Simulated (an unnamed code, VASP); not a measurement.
# HfTe2: VASP beside the unnamed code, part 2 of 2

Wanted: the spread between two codes on one cell, functional and k mesh. The cell is taken from a series of runs on this material, whose earlier steps may have relaxed, scaled, displaced or heated it; both programs get it as it stands.

VASP 6.6.1 and the unnamed code.

So far: The structure; VASP: zone-centre phonons, LDA.

### 3. The unnamed code: zone-centre phonons, LDA

Level of this step: the unnamed code beside VASP: Kohn-Sham DFT, plane waves, LDA (unnamed code).

The unnamed code runs on its PAW soft_1 files.

The same cell, functional (in two slightly different forms), mesh and smearing now go to the unnamed code, which takes its cutoff from its data sets.

Input file input.yaml:

```yaml
crystal:
  lattice:
    - [3.9920169356, 0.0, 0.0]
    - [-1.9960084678, 3.2925600749, 0.0]
    - [0.0, 0.0, 31.0]
  atoms:
    - { symbol: Hf, position: [0.329321753, 0.6586435061, 0.3225806452] }
    - { symbol: Te, position: [0.6686724568, 0.3373449135, 0.3807611314] }
    - { symbol: Te, position: [0.6686724568, 0.3373449135, 0.264400159] }
  periodic: [true, true, false]
kpoints:
  mp_grid: { grid: [12, 12, 1] }
hamiltonian:
  xc: lda
  pseudopotentials: { kind: paw, paw: { folder: soft_1 }, xc_functional: pbe }
scf:
  occupations: { method: gaussian, width: 0.02 }
output:
  eigenvalues: true
phonons:
  method: dfpt
```

On the command line:

```sh
$ dft run input.yaml --threads 4 --pin off --max-ram 16384MiB --backend cpu --events-out ev --progress --plain --runs-dir out
```

Numbers of over 12 decimals in the logs are rounded to 6 here.

Log:

```text
Warning: crystal.symmetry: narrowed to the stabiliser of the run's FFT grids — unitary ops 4 → 2. A phonons.method: dfpt run fills in the rows of the dynamical matrix that it does not solve by its symmetry operations, which is exact only for operations that map its FFT grids onto themselves: filled in by any other, the frequencies could depend on the order in which like atoms are typed, or, by more than the grids' own error, on where the crystal sits among the grids' points. Excluded: 2 operations. The run can therefore solve more perturbations, solve them on more k-points, or both, and cost more. [rest of the remark cut]
Engine: dft, aarch64-unknown-linux-gnu
Pseudopotentials: kind: paw
Pseudopotential: Hf, paw, valence charge 26, recommended cutoff 420 eV (normal), soft_1/Hf.paw
Pseudopotential: Te, paw, valence charge 16, recommended cutoff 420 eV (normal), soft_1/Te.paw
Functional definition: SPW92
  exchange = slater_x
  correlation = pw_c
Crystal: 3 atoms, lattice volume = 407.463 Å³
Basis set: ecut = 420 eV, 8023 PW (Γ), exchange–correlation on 54×54×432 points (8 copies of the dense FFT grid, shifted against one another)
Bands: 35, of which v1, the nominal top of the filled ones, is band 29 counted from 1 (28 counted from 0)
Symmetry: 4 space group operations
k-points: 43 of 144 (irreducible under 2 space group operations, time reversal used)
Non-local potential: Hf, projectors of the file, l = 0: 3, l = 1: 2, l = 2: 2, l = 3: 3
Non-local potential: Te, projectors of the file, l = 0: 2, l = 1: 2, l = 2: 2, l = 3: 1
PAW form: soft (Blöchl's): semilocal exchange-correlation on the pseudo side does not see the compensation charge
PAW frozen core: Hf, regenerated for the run's functional, and the local potential with it (the file was generated under x = pbe(κ = 0.804, μ = 0.219515), c = pbe(β = 0.066725))
PAW frozen core: Te, regenerated for the run's functional, and the local potential with it (the file was generated under x = pbe(κ = 0.804, μ = 0.219515), c = pbe(β = 0.066725))
PAW one-centre angular grid: Hf, 590 points (default); XC on 64 Gauss nodes
PAW one-centre angular grid: Te, 590 points (default); XC on 64 Gauss nodes
Initial density: superposition of atomic densities (neutral atoms: chi_scale 0, normalization atom)
Initial wavefunctions: pseudopotential atomic-orbital guess
Functional: x = slater, c = lda
iter 1 solved again at ethr=2.08e-3 eV; its pass at ethr=3.10e-3 eV (dr2=1.21e0 eV) is discarded
SCF iter   1: F=—  HF=-29134.163893 eV  |F-HF|=—  |Δ(HF+E_count)|=         —  Δρ=1.42e-2  dr2=1.21e0  ethr=2.08e-3  ⟨swp⟩=1.5  Hψ=11765  notcnv=0
preconditioner: auto → Resta (q_TF=auto, 1.971 Å⁻¹)  ε∞=1.8  [insulator: Δε(μ)=0.457 eV  Ē_g=11.070 eV  σ=0.020 eV  W_gap=1.00  n_scr=56 (ndim 8)  ℏωp=10.1 eV  f_vac=0.752  D(μ)=0.00/eV (n_scr^D=0)  ε∞_Penn≈1.8  vacuum switching on, ρ_ref=8.9e-3 e/Å³]
SCF iter   2: F=—  HF=-29133.840880 eV  |F-HF|=—  |Δ(HF+E_count)|=   3.23e-1  Δρ=6.40e-3  dr2=2.34e-1  ethr=2.08e-3  ⟨swp⟩=4.1  Hψ=2793  notcnv=0
SCF iter   3: F=—  HF=-29133.820782 eV  |F-HF|=—  |Δ(HF+E_count)|=   2.01e-2  Δρ=3.92e-3  dr2=1.83e-1  ethr=4.04e-4  ⟨swp⟩=5.3  Hψ=4079  notcnv=0  defer=3
SCF iter   4: F=—  HF=-29133.791171 eV  |F-HF|=—  |Δ(HF+E_count)|=   2.96e-2  Δρ=1.30e-3  dr2=7.59e-3  ethr=3.15e-4  ⟨swp⟩=3.9  Hψ=2501  notcnv=0  defer=25
SCF iter   5: F=—  HF=-29133.790943 eV  |F-HF|=—  |Δ(HF+E_count)|=   2.28e-4  Δρ=4.24e-4  dr2=4.04e-4  ethr=1.31e-5  ⟨swp⟩=3.2  Hψ=3235  notcnv=0  defer=41
SCF iter   6: F=—  HF=-29133.790887 eV  |F-HF|=—  |Δ(HF+E_count)|=   5.65e-5  Δρ=1.60e-4  dr2=5.47e-5  ethr=6.96e-7  ⟨swp⟩=3.0  Hψ=2940  notcnv=0  defer=41
SCF iter   7: F=—  HF=-29133.790872 eV  |F-HF|=—  |Δ(HF+E_count)|=   1.54e-5  Δρ=6.48e-5  dr2=1.38e-5  ethr=9.43e-8  ⟨swp⟩=3.0  Hψ=3245  notcnv=0  defer=41
SCF iter   8: F=—  HF=-29133.790861 eV  |F-HF|=—  |Δ(HF+E_count)|=   1.08e-5  Δρ=2.74e-5  dr2=2.39e-6  ethr=2.38e-8  ⟨swp⟩=2.9  Hψ=3108  notcnv=0  defer=41
SCF iter   9: F=—  HF=-29133.790942 eV  |F-HF|=—  |Δ(HF+E_count)|=   8.10e-5  Δρ=4.17e-6  dr2=6.81e-8  ethr=4.13e-9  ⟨swp⟩=3.0  Hψ=3204  notcnv=0  defer=41
SCF iter  10: F=—  HF=-29133.790942 eV  |F-HF|=—  |Δ(HF+E_count)|=   2.26e-8  Δρ=1.56e-6  dr2=6.66e-9  ethr=1.17e-10  ⟨swp⟩=3.2  Hψ=3154  notcnv=0  defer=41
SCF iter  11: F=—  HF=-29133.790942 eV  |F-HF|=—  |Δ(HF+E_count)|=   1.50e-9  Δρ=1.05e-7  dr2=5.34e-11  ethr=1.15e-11  ⟨swp⟩=3.0  Hψ=3309  notcnv=0  defer=41
SCF iter  12: F=-29133.790942 eV  HF=-29133.790942 eV  |F-HF|=7.28e-12  |Δ(HF+E_count)|=  5.82e-11  Δρ=2.43e-8  dr2=4.18e-12  ethr=1.00e-12  ⟨swp⟩=18.0  Hψ=12058  notcnv=0
SCF 1 converged in 12 iterations: F = -29133.790942 eV  dr2 = 4.18e-12
  greatest PAW one-centre occupation: 0.999 electrons in one spin orbital (limit 2), on the Te atom at site 2 (counted from 0), in its partial waves of l = 2
DFPT response loops at Γ: preconditioner auto → none (the input reference at scf.mixing.eps_inf says where Resta's filter doesn't serve); β = 0.50; Broyden in place of MSR1
SCF converged after 12 iterations
Free energy (F): -29133.790942 eV
Harris-Foulkes:  -29133.790942 eV  (|F-HF|=7.28e-12)
Internal energy: -29133.790942 eV  (E = F + TS)
E sigma→0 (E₀):  -29133.790942 eV
Fermi energy:    -5.558939 eV
--- Per-component energies (eV) ---
  E_band       = -1590.664526
  E_kinetic    = 754.365562
  E_local      = -151986.967841  (includes V_loc(G=0)·N_el)
  E_nonlocal   = 217.801614
  E_hartree    = 75374.423718
  E_xc         = -506.776627
  E_vxc        = -458.177959  (∫ρ·V_xc dr)
  E_paw        = -16494.049176  (= ΣΔE_a)
  E_vpaw       = -866.533099  (= ΣTr[D̂ρ^β])
  E_aug_tail   = 0.000258  (compensation charges beyond the density's cutoff)
  E_ewald      = 63503.597179
  E_core_change = 3.814372  (= ΣΔE_core)
  E_smearing   = -0.000000  (= −TS)
  E_closure    = 0.000000  (closes the sum)
  Σ components = -29133.790942   (vs F -29133.790942, Δ=0.00e0)
--- Band table (eV; the first three rows and the last of 43) ---
  k-point 0: bands = [... 25 lower, -6.6134, -6.4068, -5.9844, -5.6390, -4.2862, -2.3968, -2.3766, -2.3259, ... 2 higher]
  k-point 1: bands = [... 25 lower, -6.9047, -6.5194, -6.1355, -5.7320, -4.3328, -2.5119, -2.4908, -2.2650, ... 2 higher]
  k-point 2: bands = [... 25 lower, -6.9014, -6.7905, -6.4874, -5.9578, -4.5435, -2.6801, -2.6184, -2.5727, ... 2 higher]
  k-point 42: bands = [... 25 lower, -8.3934, -7.7782, -7.5440, -6.2719, -4.7805, -3.0439, -2.5556, -1.9126, ... 2 higher]
--- Phonons (Γ-DFPT): 9 representative perturbations + reference, on 43 of 144 k-points (Σ response iterations 38) ---
  ASR residual: 2.646e-4 → 0.000e0 eV/Å²; symmetrization residual: 1.552e-5 eV/Å²
  The last average, over the group as it would stand without the narrowing to the FFT grids, took up to 3.779e-5 eV/Å² of the zone centre's force constants
  ASR residual per site (eV/Å²): 1.88e-4 2.65e-4 5.23e-5
  Γ frequencies (cm⁻¹): 0.00 0.00 0.00 43.94 57.26 122.90 135.10 158.33 172.83
  non-analytic LO–TO correction: not included (Born effective charges unavailable; polar crystals: no LO–TO splitting at Γ)
```

The job ended after 2.5 min (4 threads of Arm Neoverse V2, shared host; peak memory 2 GiB).

### 4. Differences

Known differences besides the potentials themselves: the two LDA forms differ slightly; the unnamed code cuts the interaction across the vacuum, VASP repeats the sheet with a dipole correction (LDIPOL); the data sets hold 58 valence electrons in the unnamed code (on its PAW soft_1 files) and 22 in VASP; the cutoff is 420 eV in the unnamed code and 500 eV in VASP; VASP's log shows a relativistic correction to its local exchange, the unnamed code's none. Total energies have different zeros and are not compared.

The two programs side by side:

```csv
quantity,unnamed code,VASP,difference
optical mode 1 (cm⁻¹),43.9,42.9,+1.0
optical mode 2 (cm⁻¹),57.3,56.7,+1.01 %
optical mode 3 (cm⁻¹),122.9,122.9,-0.01 %
optical mode 4 (cm⁻¹),135.1,135.3,-0.13 %
optical mode 5 (cm⁻¹),158.3,159.1,-0.47 %
optical mode 6 (cm⁻¹),172.8,173.7,-0.53 %
```

Modes are paired by rising frequency, not by their patterns, so a pair may set unlike modes beside each other; they are those without the splitting of longitudinal modes. Where the cell holds vacuum, a pressure given here is an average over it and none of the material.

### 5. What came out

| Property | Result |
| --- | --- |
| r.m.s. difference of the optical zone-centre modes, each program's sorted by frequency (zone-centre phonons, LDA) | 0.69 cm⁻¹ |
| difference in optical mode 2 (zone-centre phonons, LDA) | +1.0 % |

In words: The r.m.s. difference of the optical zone-centre modes, each program's sorted by frequency is 0.69 cm⁻¹ (zone-centre phonons, LDA). The data sets hold unlike numbers of valence electrons (58 in the unnamed code and 22 in VASP), so part of the differences may come from the potentials. Among the rows given in per cent, the largest difference of the zone-centre phonons, LDA pair is in optical mode 2, +1.0 %. What causes the difference of the zone-centre phonons, LDA pair stays open here. Such differences can come from data sets, numerical settings and the points named under the comparisons, not from the functional's error against experiment.

### Going back: the dipole correction in a response run

The run discussed here is from an earlier part, so its input isn't shown above.

The input of VASP's phonon run of HfTe2 at LDA combines linear response (IBRION = 8) with the dipole correction (LDIPOL). VASP doesn't warn of that, but in this version the combination can spoil the modes that move atoms along the normal. The modes show it: a free slab can be moved in any direction at no cost, so three of them must be zero, yet only two lie within 10 cm⁻¹ of zero.

The rerun leaves the dipole correction out. Changes to INCAR:

```diff
-LDIPOL = .TRUE.
-IDIPOL = 3
-DIPOL = 0.5 0.5 0.323
-LVHAR = .TRUE.
-KPAR = 2
+KPAR = 8
```

KPAR shares the k points among the ranks. Before and after:

| run | LDIPOL |
| --- | --- |
| first run | on |
| rerun | off |
| finite displacements | on |

The modes in cm⁻¹, with imaginary ones negative and each column sorted, so that a row need not be the same vibration throughout:

| no. | first run | rerun | finite displacements | unnamed code, unchanged |
| --- | --- | --- | --- | --- |
| 1 | -14.2 | -0.1 | -0.1 | 0.0 |
| 2 | -0.1 | -0.1 | 0.0 | 0.0 |
| 3 | 0.0 | 0.0 | 0.0 | 0.0 |
| 4 | 42.9 | 42.8 | 42.8 | 43.9 |
| 5 | 56.7 | 56.7 | 56.6 | 57.3 |
| 6 | 122.9 | 122.9 | 123.0 | 122.9 |
| 7 | 135.3 | 135.3 | 135.3 | 135.1 |
| 8 | 159.1 | 159.1 | 159.1 | 158.3 |
| 9 | 173.7 | 172.0 | 172.3 | 172.8 |

Finite displacements (IBRION = 6) are an independent check, and do work with the dipole correction. Row by row, the rerun and that check differ by at most 0.4 cm⁻¹. Differences are taken before rounding. The first run was on 2 MPI ranks of Intel Xeon Platinum 8488C (Sapphire Rapids), shared host. The new runs used another build of VASP 6.6.1, on 8 MPI ranks of AMD EPYC (Zen 3) in a virtual machine, shared host.

Row by row, the first run and the rerun differ most at no. 1 (-14.2 against -0.1 cm⁻¹). Row by row, the rerun and the unnamed code differ by at most 1.2 cm⁻¹. The new values replace the first ones. The other numbers above are still those of the first settings.

[Lines on the potential files, build, host, timing and source positions are cut from VASP's logs without a mark.]

[Logs are printed without paths, hosts, clocks, repeated set-up lines and the standing remarks that a program may print on its own settings, such as how far it seeks lower states.]

[Hosts, paths, dates, database ids (printed as entryN), source tags and the programs' standing remarks are cut or masked in the printed files.]

[VASP runs that did not converge can be left out without a line of their own.]
